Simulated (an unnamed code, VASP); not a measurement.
**GeSe2 in two plane-wave programs**

Aim: how closely do two programs agree when they are given the same cell, functional and k mesh? The cell is taken from a series of runs on this material, whose earlier steps may have relaxed, scaled, displaced or heated it; both programs get it as it stands.

Calculated with the unnamed code; plane waves, with VASP 6.6.1 beside it; PBE.

## 1. Set-up

The cell holds 3 atoms: 1 Ge and 2 Se. Its edges and angles: a = 3.499 Å, b = 3.499 Å, c = 30.460 Å, α = 90.0°, β = 90.0°, γ = 120.0°. Vacuum lies along c.

Coordinates:

```xyz
3
Lattice="3.4988 0.0000 0.0000 -1.7494 3.0300 0.0000 0.0000 0.0000 30.4600" Properties=species:S:1:pos:R:3
Ge    0.0000    2.0200   10.0000
Se    1.7494    1.0100   11.6934
Se    1.7494    1.0100    8.3066
```

## 2. VASP: zone-centre phonons, PBE

Second derivatives magnify differences that forces hide, and they need a tight electronic threshold.

Lines of VASP's logs that name or quote its potential files are left out.

Input file INCAR:

```
SYSTEM = GeSe2
PREC = Accurate
ENCUT = 500
EDIFF = 1E-08
NELM = 120
ISMEAR = 1
SIGMA = 0.2
LREAL = .FALSE.
ALGO = Normal
GGA = PE
NBANDS = 19
LORBIT = 11
LWAVE = .FALSE.
LCHARG = .FALSE.
ISIF = 2
LDIPOL = .TRUE.
IDIPOL = 3
DIPOL = 0.5 0.5 0.328
LVHAR = .TRUE.
IBRION = 8
LASPH = .TRUE.
GGA_COMPAT = .FALSE.
NELMDL = -8
KPAR = 2
```

Input file POSCAR:

```
GeSe2
1.0
    3.4987915702      0.0000000000      0.0000000000
   -1.7493957851      3.0300423824      0.0000000000
    0.0000000000      0.0000000000     30.4600000000
Ge Se
1 2
Direct
    0.3333333333      0.6666666667      0.3282994091
    0.6666666667      0.3333333333      0.3838938912
    0.6666666667      0.3333333333      0.2727049269
```

Input file KPOINTS:

```
Automatic mesh
0
Gamma
15 15 1
0 0 0
```

Potentials, in the order of the species: Ge_d and Se (PBE family, release 64).

The run is started by

```console
mpirun -np 2 vasp_std
```

Numbers of over 12 decimals in the logs are rounded to 6 here.

What it wrote:

```text
[banner, memory and clock lines left out]
running    2 mpi-ranks, on    1 nodes
 distrk:  each k-point on    1 cores,    2 groups
 distr:  one band on    1 cores,    1 groups

 POSCAR found type information on POSCAR GeSe
 POSCAR found :  2 types and       3 ions
 LDA part: xc-table for (Slater+PW92), standard interpolation
 POSCAR, INCAR and KPOINTS ok, starting setup
 FFT: planning ... GRIDC
 FFT: planning ... GRID_SOFT
 FFT: planning ... GRID
 WAVECAR not read
 entering main loop
       N       E                     dE             d eps       ncg     rms          rms(c)
DAV:   1     0.183889693984E+03    0.18389E+03   -0.10752E+04  1130   0.120E+03
DAV:   2     0.140531299519E+02   -0.16984E+03   -0.16381E+03  1325   0.236E+02
DAV:   3    -0.103144688972E+02   -0.24368E+02   -0.24233E+02  1365   0.107E+02
DAV:   4    -0.111261107183E+02   -0.81164E+00   -0.80879E+00  1435   0.245E+01
DAV:   5    -0.111642998317E+02   -0.38189E-01   -0.38186E-01  1532   0.506E+00
DAV:   6    -0.111646573025E+02   -0.35747E-03   -0.35747E-03  1452   0.443E-01
DAV:   7    -0.111646843778E+02   -0.27075E-04   -0.27074E-04  1558   0.118E-01
DAV:   8    -0.111646847800E+02   -0.40221E-06   -0.40262E-06  1482   0.116E-02    0.437E+00
DAV:   9    -0.110403189804E+02    0.12437E+00   -0.26258E-01  1517   0.547E+00    0.271E+00
DAV:  10    -0.110204702331E+02    0.19849E-01   -0.12027E-01  1147   0.181E+00    0.280E-01
DAV:  11    -0.110201985616E+02    0.27167E-03   -0.10133E-02  1156   0.841E-01    0.184E-01
DAV:  12    -0.110201155413E+02    0.83020E-04   -0.68470E-04  1303   0.173E-01    0.768E-02
DAV:  13    -0.110201254495E+02   -0.99081E-05   -0.25893E-04  1312   0.996E-02    0.259E-02
DAV:  14    -0.110201510006E+02   -0.25551E-04   -0.55776E-05  1206   0.485E-02    0.132E-02
[...]
DAV:  20    -0.110203511864E+02   -0.78914E-05   -0.14527E-07  1094   0.111E-03    0.772E-04
DAV:  21    -0.110203535740E+02   -0.23876E-05   -0.28516E-08  1143   0.832E-04    0.238E-04
DAV:  22    -0.110203548621E+02   -0.12881E-05   -0.39011E-08  1063   0.540E-04    0.192E-04
DAV:  23    -0.110203553923E+02   -0.53026E-06   -0.21423E-09  1076   0.273E-04    0.144E-04
DAV:  24    -0.110203560068E+02   -0.61452E-06   -0.72008E-09   879   0.253E-04    0.455E-05
DAV:  25    -0.110203561134E+02   -0.10658E-06    0.11519E-09  1124   0.123E-04    0.675E-05
DAV:  26    -0.110203562029E+02   -0.89430E-07    0.11551E-09  1029   0.994E-05    0.110E-05
DAV:  27    -0.110203562082E+02   -0.53556E-08    0.16873E-09   905   0.477E-05
   1 F= -.11020356E+02 E0= -.11021989E+02  d E =0.489920E-02
 Linear response reoptimize wavefunctions to high precision
DAV:   1    -0.110203562157E+02   -0.75197E-08    0.16768E-09   965   0.357E-05
DAV:   2    -0.110203562157E+02    0.69122E-10    0.17089E-09   766   0.200E-05
DAV:   3    -0.110203562157E+02    0.16371E-10    0.17040E-09   672   0.145E-05
 Linear response DOF=           4
 Linear response progress:
  Degree of freedom:   1/  4
       N       E                     dE             d eps       ncg     rms          rms(c)
RMM:   1    -0.183153181664E+00   -0.18315E+00    0.67050E+00  4865   0.541E+01
RMM:   2    -0.189041187667E+00   -0.58880E-02   -0.98635E-03  7961   0.733E-01    0.516E-02
RMM:   3    -0.188986396887E+00    0.54791E-04   -0.59012E-04  8392   0.214E-01    0.317E-02
RMM:   4    -0.188732721987E+00    0.25367E-03   -0.72977E-05  8556   0.897E-02    0.318E-03
RMM:   5    -0.188735619026E+00   -0.28970E-05   -0.98594E-06  9145   0.340E-02    0.166E-03
RMM:   6    -0.188745153412E+00   -0.95344E-05   -0.16956E-06  9306   0.133E-02    0.503E-04
RMM:   7    -0.188748540474E+00   -0.33871E-05   -0.16806E-07  9415   0.496E-03    0.214E-04
RMM:   8    -0.188748637367E+00   -0.96893E-07    0.21167E-08  9317   0.223E-03    0.339E-05
RMM:   9    -0.188748908869E+00   -0.27150E-06   -0.33006E-08  9588   0.906E-04    0.231E-05
RMM:  10    -0.188749030471E+00   -0.12160E-06    0.45127E-09  9488   0.432E-04    0.415E-06
RMM:  11    -0.188749079344E+00   -0.48873E-07   -0.42807E-09  9812   0.209E-04    0.469E-06
RMM:  12    -0.188749144491E+00   -0.65147E-07   -0.12396E-09  9774   0.109E-04    0.175E-06
RMM:  13    -0.188749119301E+00    0.25190E-07   -0.62343E-10  9190   0.591E-05    0.254E-06
RMM:  14    -0.188749143206E+00   -0.23905E-07   -0.32320E-09  9147   0.339E-05    0.838E-07
RMM:  15    -0.188749143809E+00   -0.60281E-09   -0.20726E-09  6882   0.205E-05    0.103E-06
 first order change of Fermi-energy  -0.21681E-04
 force on displaced ion       1 direction 1 :  -3.327  -0.000   0.000
 Linear response progress:
  Degree of freedom:   2/  4
       N       E                     dE             d eps       ncg     rms          rms(c)
RMM:   1    -0.226638347598E+00   -0.22664E+00    0.70734E+00  1190   0.548E+01
RMM:   2    -0.263100595757E+00   -0.36462E-01   -0.40464E-02  2108   0.126E+00    0.744E-01
RMM:   3    -0.294702261442E+00   -0.31602E-01   -0.10568E-01  2196   0.104E+00    0.117E+00
RMM:   4    -0.208109569920E+00    0.86593E-01   -0.29660E-02  2163   0.602E-01    0.155E-01
RMM:   5    -0.207143671427E+00    0.96590E-03   -0.71922E-03  2276   0.314E-01    0.578E-02
RMM:   6    -0.207171262277E+00   -0.27591E-04   -0.11998E-03  2282   0.127E-01    0.459E-02
RMM:   7    -0.207138207871E+00    0.33054E-04   -0.43458E-04  2217   0.679E-02    0.134E-02
RMM:   8    -0.207157327272E+00   -0.19119E-04   -0.98434E-05  2187   0.269E-02    0.802E-03
RMM:   9    -0.207155533371E+00    0.17939E-05   -0.88680E-06  2179   0.137E-02    0.416E-03
RMM:  10    -0.207168658394E+00   -0.13125E-04    0.18753E-07  2079   0.877E-03    0.291E-03
RMM:  11    -0.207189472883E+00   -0.20814E-04    0.20849E-06  2225   0.520E-03    0.886E-04
RMM:  12    -0.207204895925E+00   -0.15423E-04   -0.13013E-06  2078   0.403E-03    0.934E-04
RMM:  13    -0.207203535405E+00    0.13605E-05   -0.84012E-07  2238   0.236E-03    0.692E-04
RMM:  14    -0.207202856920E+00    0.67848E-06   -0.19060E-07  2270   0.946E-04    0.524E-04
RMM:  15    -0.207198471419E+00    0.43855E-05    0.86566E-07  2205   0.874E-04    0.240E-04
RMM:  16    -0.207198080780E+00    0.39064E-06    0.48462E-07  2155   0.365E-04    0.188E-04
RMM:  17    -0.207198257754E+00   -0.17697E-06    0.33008E-07  2201   0.260E-04    0.609E-05
RMM:  18    -0.207197488150E+00    0.76960E-06    0.86510E-08  2309   0.165E-04    0.311E-05
RMM:  19    -0.207197351919E+00    0.13623E-06    0.70092E-09  2273   0.835E-05    0.320E-05
RMM:  20    -0.207197097398E+00    0.25452E-06    0.15062E-08  2184   0.632E-05    0.471E-06
RMM:  21    -0.207197046102E+00    0.51296E-07    0.21226E-08  2299   0.360E-05    0.965E-06
RMM:  22    -0.207197099860E+00   -0.53758E-07    0.25359E-08  2184   0.234E-05    0.162E-06
RMM:  23    -0.207197100471E+00   -0.61145E-09   -0.67861E-09  2261   0.128E-05    0.178E-06
 first order change of Fermi-energy   0.46058E+00
 force on displaced ion       1 direction 3 :   0.000   0.000   5.054
 Linear response progress:
  Degree of freedom:   3/  4
       N       E                     dE             d eps       ncg     rms          rms(c)
RMM:   1    -0.738345758077E-01   -0.73835E-01    0.44607E-02  9578   0.128E+00
RMM:   2    -0.736119550060E-01    0.22262E-03   -0.38677E-03  7497   0.328E-01    0.818E-02
RMM:   3    -0.738437729532E-01   -0.23182E-03   -0.15775E-04  7801   0.728E-02    0.439E-02
RMM:   4    -0.741437514900E-01   -0.29998E-03   -0.42529E-05  8529   0.402E-02    0.601E-03
RMM:   5    -0.741518593831E-01   -0.81079E-05   -0.18155E-06  8849   0.862E-03    0.212E-03
RMM:   6    -0.741476437573E-01    0.42156E-05   -0.15197E-07  8852   0.249E-03    0.827E-04
RMM:   7    -0.741516185309E-01   -0.39748E-05   -0.75135E-08  8949   0.937E-04    0.367E-04
RMM:   8    -0.741525724685E-01   -0.95394E-06    0.34381E-08  8857   0.347E-04    0.119E-04
RMM:   9    -0.741532529475E-01   -0.68048E-06    0.10663E-08  8921   0.150E-04    0.404E-05
RMM:  10    -0.741531820659E-01    0.70882E-07   -0.31208E-08  8992   0.769E-05    0.796E-06
RMM:  11    -0.741532225856E-01   -0.40520E-07   -0.63772E-08  9589   0.210E-05    0.489E-06
RMM:  12    -0.741532624448E-01   -0.39859E-07   -0.78562E-09  8840   0.939E-06    0.107E-06
RMM:  13    -0.741532659767E-01   -0.35319E-08   -0.74189E-09  7481   0.228E-06    0.363E-07
 first order change of Fermi-energy  -0.62453E-05
 force on displaced ion       2 direction 1 :   0.080   0.002  -0.000
 Linear response progress:
  Degree of freedom:   4/  4
       N       E                     dE             d eps       ncg     rms          rms(c)
RMM:   1    -0.146685970238E+00   -0.14669E+00   -0.28376E-02  2338   0.179E+00
RMM:   2    -0.121693866707E+00    0.24992E-01   -0.15087E-02  2057   0.598E-01    0.318E-01
RMM:   3    -0.128262576083E+00   -0.65687E-02   -0.18937E-02  2072   0.427E-01    0.465E-01
RMM:   4    -0.113745245909E+00    0.14517E-01   -0.39555E-03  2129   0.236E-01    0.582E-02
RMM:   5    -0.113746090811E+00   -0.84490E-06   -0.26569E-04  2045   0.666E-02    0.198E-02
RMM:   6    -0.113871022099E+00   -0.12493E-03   -0.10063E-05  2123   0.161E-02    0.109E-02
RMM:   7    -0.114005274843E+00   -0.13425E-03   -0.59044E-06  2087   0.104E-02    0.262E-03
RMM:   8    -0.114046559644E+00   -0.41285E-04   -0.60322E-07  2014   0.348E-03    0.144E-03
RMM:   9    -0.114103698032E+00   -0.57138E-04   -0.13638E-06  2144   0.336E-03    0.754E-04
RMM:  10    -0.114130900340E+00   -0.27202E-04   -0.11583E-06  1986   0.237E-03    0.391E-04
RMM:  11    -0.114138664997E+00   -0.77647E-05   -0.40755E-07  2221   0.108E-03    0.201E-04
RMM:  12    -0.114141665527E+00   -0.30005E-05   -0.81628E-07  2052   0.989E-04    0.104E-04
RMM:  13    -0.114141244000E+00    0.42153E-06   -0.89154E-07  2193   0.434E-04    0.646E-05
RMM:  14    -0.114140249199E+00    0.99480E-06   -0.37828E-07  2074   0.360E-04    0.357E-05
RMM:  15    -0.114139021954E+00    0.12272E-05   -0.21394E-07  2189   0.152E-04    0.270E-05
RMM:  16    -0.114137978687E+00    0.10433E-05   -0.66182E-08  2188   0.110E-04    0.105E-05
RMM:  17    -0.114137437228E+00    0.54146E-06   -0.98898E-08  2189   0.540E-05    0.472E-06
RMM:  18    -0.114137240255E+00    0.19697E-06    0.11798E-10  2155   0.285E-05    0.227E-06
RMM:  19    -0.114137223371E+00    0.16884E-07   -0.16631E-08  2135   0.149E-05    0.134E-06
RMM:  20    -0.114137251994E+00   -0.28622E-07    0.47872E-09  2062   0.986E-06    0.983E-07
RMM:  21    -0.114137303310E+00   -0.51316E-07   -0.54208E-10  1983   0.646E-06    0.925E-07
RMM:  22    -0.114137348087E+00   -0.44777E-07    0.10674E-10  1894   0.363E-06    0.480E-07
RMM:  23    -0.114137387537E+00   -0.39450E-07    0.10812E-09  1747   0.283E-06    0.150E-07
RMM:  24    -0.114137393825E+00   -0.62878E-08    0.20620E-09  1242   0.138E-06    0.820E-08
 first order change of Fermi-energy  -0.30916E+00
 force on displaced ion       2 direction 3 :  -0.000   0.000  -8.166
 Linear response finished
```

Hardware: 2 MPI ranks of AMD EPYC 9R14 (Zen 4), shared host.

Parts of OUTCAR (step 2):

```text
ion  position               nearest neighbor table
   1  0.333  0.667  0.328-   2 2.64   2 2.64   2 2.64   3 2.64   3 2.64   3 2.64
   2  0.667  0.333  0.384-   1 2.64   1 2.64   1 2.64
   3  0.667  0.333  0.273-   1 2.64   1 2.64   1 2.64

  LATTYP: Found a hexagonal cell.
 ALAT       =     3.4987915702
 C/A-ratio  =     8.7058629784

 Subroutine GETGRP returns: Found 12 space group operations
 (whereof  6 operations were pure point group operations)

The static configuration has the point symmetry C_3v.
 The point group associated with its full space group is D_3h.

 Found     27 irreducible k-points:

   k-points           NKPTS =     27   k-points in BZ     NKDIM =     27   number of bands    NBANDS=     19

   dimension x,y,z NGX =    28 NGY =   28 NGZ =  224
   dimension x,y,z NGXF=    56 NGYF=   56 NGZF=  448

   ENCUT  =  500.0 eV  36.75 Ry    6.06 a.u.   6.38  6.38 55.54*2*pi/ulx,y,z

   NELECT =      26.0000    total number of electrons

 k-points in reciprocal lattice and weights: Automatic mesh
   0.00000000  0.00000000  0.00000000       0.004
   0.06666667 -0.00000000  0.00000000       0.027
   0.13333333  0.00000000  0.00000000       0.027
   0.20000000 -0.00000000  0.00000000       0.027
   0.26666667  0.00000000  0.00000000       0.027
   0.33333333  0.00000000  0.00000000       0.027
   0.40000000  0.00000000  0.00000000       0.027
   0.46666667  0.00000000  0.00000000       0.027
   0.06666667  0.06666667  0.00000000       0.027
[...]
0.33333333  0.26666667  0.00000000       0.053
   0.33333333  0.33333333  0.00000000       0.009

 dipolmoment           0.000000      0.000000      0.000000 electrons x Angstroem

 average (electrostatic) potential at core
       1 -83.0714       2 -61.6698       3 -61.6698

  Total        0.5902309      0.5902309      0.0362425      0.0000000      0.0000000     -0.0000000
  in kB        2.9284366      2.9284366      0.1798175      0.0000000      0.0000000     -0.0000000
  external PRESSURE =       2.0122302 kB  Pullay stress =       0.0000000 kB

  energy-cutoff  :      500.00
  volume of cell :      322.92
      direct lattice vectors                 reciprocal lattice vectors
     3.498791570  0.000000000  0.000000000     0.285812967  0.165014193  0.000000000
    -1.749395785  3.030042382  0.000000000     0.000000000  0.330028387  0.000000000
     0.000000000  0.000000000 30.460000000     0.000000000  0.000000000  0.032829941

 POSITION                                       TOTAL-FORCE (eV/Angst)
 -----------------------------------------------------------------------------------
     -0.00000      2.02003     10.00000        -0.000000      0.000000     -0.000000
      1.74940      1.01001     11.69341         0.000000     -0.000000      0.015674
      1.74940      1.01001      8.30659         0.000000     -0.000000     -0.015674
 -----------------------------------------------------------------------------------
    total drift:                               -0.000001      0.000000     -0.000119

 Eigenvectors and eigenvalues of the dynamical matrix
 ----------------------------------------------------

   1 f  =    5.356115 THz    33.653463 2PiTHz  178.660766 cm-1    22.151102 meV
             X         Y         Z           dx          dy          dz
     -0.000000  2.020028 10.000000     0.000000    0.000000   -0.000000
      1.749396  1.010014 11.693408    -0.000000   -0.000000    0.707107
      1.749396  1.010014  8.306592    -0.000000    0.000000   -0.707107

   2 f  =    4.944311 THz    31.066019 2PiTHz  164.924448 cm-1    20.448016 meV
             X         Y         Z           dx          dy          dz
     -0.000000  2.020028 10.000000    -0.000000   -0.000000    0.242278
      1.749396  1.010014 11.693408     0.000000    0.000000   -0.686040
      1.749396  1.010014  8.306592     0.000000   -0.000000   -0.686040

   3 f  =    4.059103 THz    25.504095 2PiTHz  135.397093 cm-1    16.787093 meV
             X         Y         Z           dx          dy          dz
     -0.000000  2.020028 10.000000     0.000002    0.824415   -0.000000
      1.749396  1.010014 11.693408    -0.000001   -0.400213   -0.000000
      1.749396  1.010014  8.306592    -0.000001   -0.400213    0.000000

   4 f  =    4.059103 THz    25.504095 2PiTHz  135.397093 cm-1    16.787093 meV
             X         Y         Z           dx          dy          dz
     -0.000000  2.020028 10.000000     0.824415   -0.000002   -0.000000
      1.749396  1.010014 11.693408    -0.400213    0.000001   -0.000000
      1.749396  1.010014  8.306592    -0.400213    0.000001   -0.000000

   5 f/i=    0.023413 THz     0.147111 2PiTHz    0.780990 cm-1     0.096830 meV
             X         Y         Z           dx          dy          dz
     -0.000000  2.020028 10.000000    -0.565749    0.016382   -0.000000
      1.749396  1.010014 11.693408    -0.582705    0.016873   -0.000000
      1.749396  1.010014  8.306592    -0.582705    0.016873   -0.000000

   6 f/i=    0.023413 THz     0.147111 2PiTHz    0.780990 cm-1     0.096830 meV
             X         Y         Z           dx          dy          dz
     -0.000000  2.020028 10.000000    -0.016382   -0.565749   -0.000000
      1.749396  1.010014 11.693408    -0.016873   -0.582705   -0.000000
      1.749396  1.010014  8.306592    -0.016873   -0.582705    0.000000

   7 f/i=    2.403064 THz    15.098895 2PiTHz   80.157580 cm-1     9.938269 meV
             X         Y         Z           dx          dy          dz
     -0.000000  2.020028 10.000000     0.000000   -0.000000   -0.000000
      1.749396  1.010014 11.693408     0.707107    0.000001    0.000000
      1.749396  1.010014  8.306592    -0.707107   -0.000001   -0.000000

   8 f/i=    2.403064 THz    15.098895 2PiTHz   80.157580 cm-1     9.938269 meV
             X         Y         Z           dx          dy          dz
     -0.000000  2.020028 10.000000     0.000000    0.000000   -0.000000
      1.749396  1.010014 11.693408    -0.000001    0.707107    0.000000
      1.749396  1.010014  8.306592     0.000001   -0.707107    0.000000

   9 f/i=    4.426731 THz    27.813970 2PiTHz  147.659844 cm-1    18.307479 meV
             X         Y         Z           dx          dy          dz
     -0.000000  2.020028 10.000000     0.000000   -0.000000   -0.970207
      1.749396  1.010014 11.693408    -0.000000    0.000000   -0.171316
      1.749396  1.010014  8.306592     0.000000   -0.000000   -0.171316

 ELASTIC MODULI CONTR FROM IONIC RELAXATION (kBar)
 Direction    XX          YY          ZZ          XY          YZ          ZX
 --------------------------------------------------------------------------------
 XX         -91.3494    -89.6717   -206.2169     -0.0000      0.0000      0.0000
 YY         -89.6717    -91.3494   -206.2169     -0.0000      0.0000      0.0000
 ZZ        -206.2169   -206.2169   -469.8394     -0.0000      0.0000      0.0000
 XY          -0.0000     -0.0000     -0.0000     -0.8388     -0.0000     -0.0000
 YZ           0.0000      0.0000      0.0000     -0.0000      0.0000      0.0000
 ZX           0.0000      0.0000      0.0000     -0.0000      0.0000     -0.0000
 --------------------------------------------------------------------------------

 vacuum level on the upper side and lower side of the slab         2.028         2.028
```

Energies printed during the response cycles are not total energies of the cell.

## Correction: the dipole correction in a response run

The input of VASP's phonon run in step 2 combines linear response (IBRION = 8) with the dipole correction (LDIPOL). VASP doesn't warn of that, but in this version the combination can spoil the modes that move atoms along the normal. The modes show it: a free slab can be moved in any direction at no cost, so three of them must be zero, yet only two lie within 10 cm⁻¹ of zero.

The rerun leaves the dipole correction out. Changes to INCAR:

```diff
-LDIPOL = .TRUE.
-IDIPOL = 3
-DIPOL = 0.5 0.5 0.328
-LVHAR = .TRUE.
-KPAR = 2
+KPAR = 8
```

KPAR shares the k points among the ranks. The runs of the test:

| run | LDIPOL |
| --- | --- |
| first run | on |
| rerun | off |
| finite displacements | on |

The modes in cm⁻¹, with imaginary ones negative and each column sorted, so that a row need not be the same vibration throughout:

| no. | first run | rerun | finite displacements |
| --- | --- | --- | --- |
| 1 | -147.7 | -80.2 | -80.4 |
| 2 | -80.2 | -80.2 | -80.4 |
| 3 | -80.2 | -0.8 | -0.4 |
| 4 | -0.8 | -0.8 | -0.4 |
| 5 | -0.8 | -0.4 | -0.3 |
| 6 | 135.4 | 135.4 | 136.0 |
| 7 | 135.4 | 135.4 | 136.0 |
| 8 | 164.9 | 169.3 | 169.8 |
| 9 | 178.7 | 178.5 | 178.4 |

Finite displacements (IBRION = 6) are an independent check, and do work with the dipole correction. Row by row, the rerun and that check differ by at most 0.7 cm⁻¹. Differences are taken before rounding. The first run was on 2 MPI ranks of AMD EPYC 9R14 (Zen 4), shared host. The new runs used another build of VASP 6.6.1, on 8 MPI ranks of AMD EPYC (Zen 3) in a virtual machine, shared host.

Row by row, the first run and the rerun differ most at no. 1 (-147.7 against -80.2 cm⁻¹) and no. 3 (-80.2 against -0.8 cm⁻¹). These values supersede the first ones. Other numbers and conclusions above still rest on the first settings, and may be off too.

(Continued in part 2 of 2.)

[Lines on the potential files, build, host, timing and source positions are cut from VASP's logs without a mark.]

[Logs are printed without paths, hosts, clocks, repeated set-up lines and the standing remarks that a program may print on its own settings, such as how far it seeks lower states.]

[Hosts, paths, dates, database ids (printed as entryN), source tags and the programs' standing remarks are cut or masked in the printed files.]

[VASP runs that did not converge can be left out without a line of their own.]
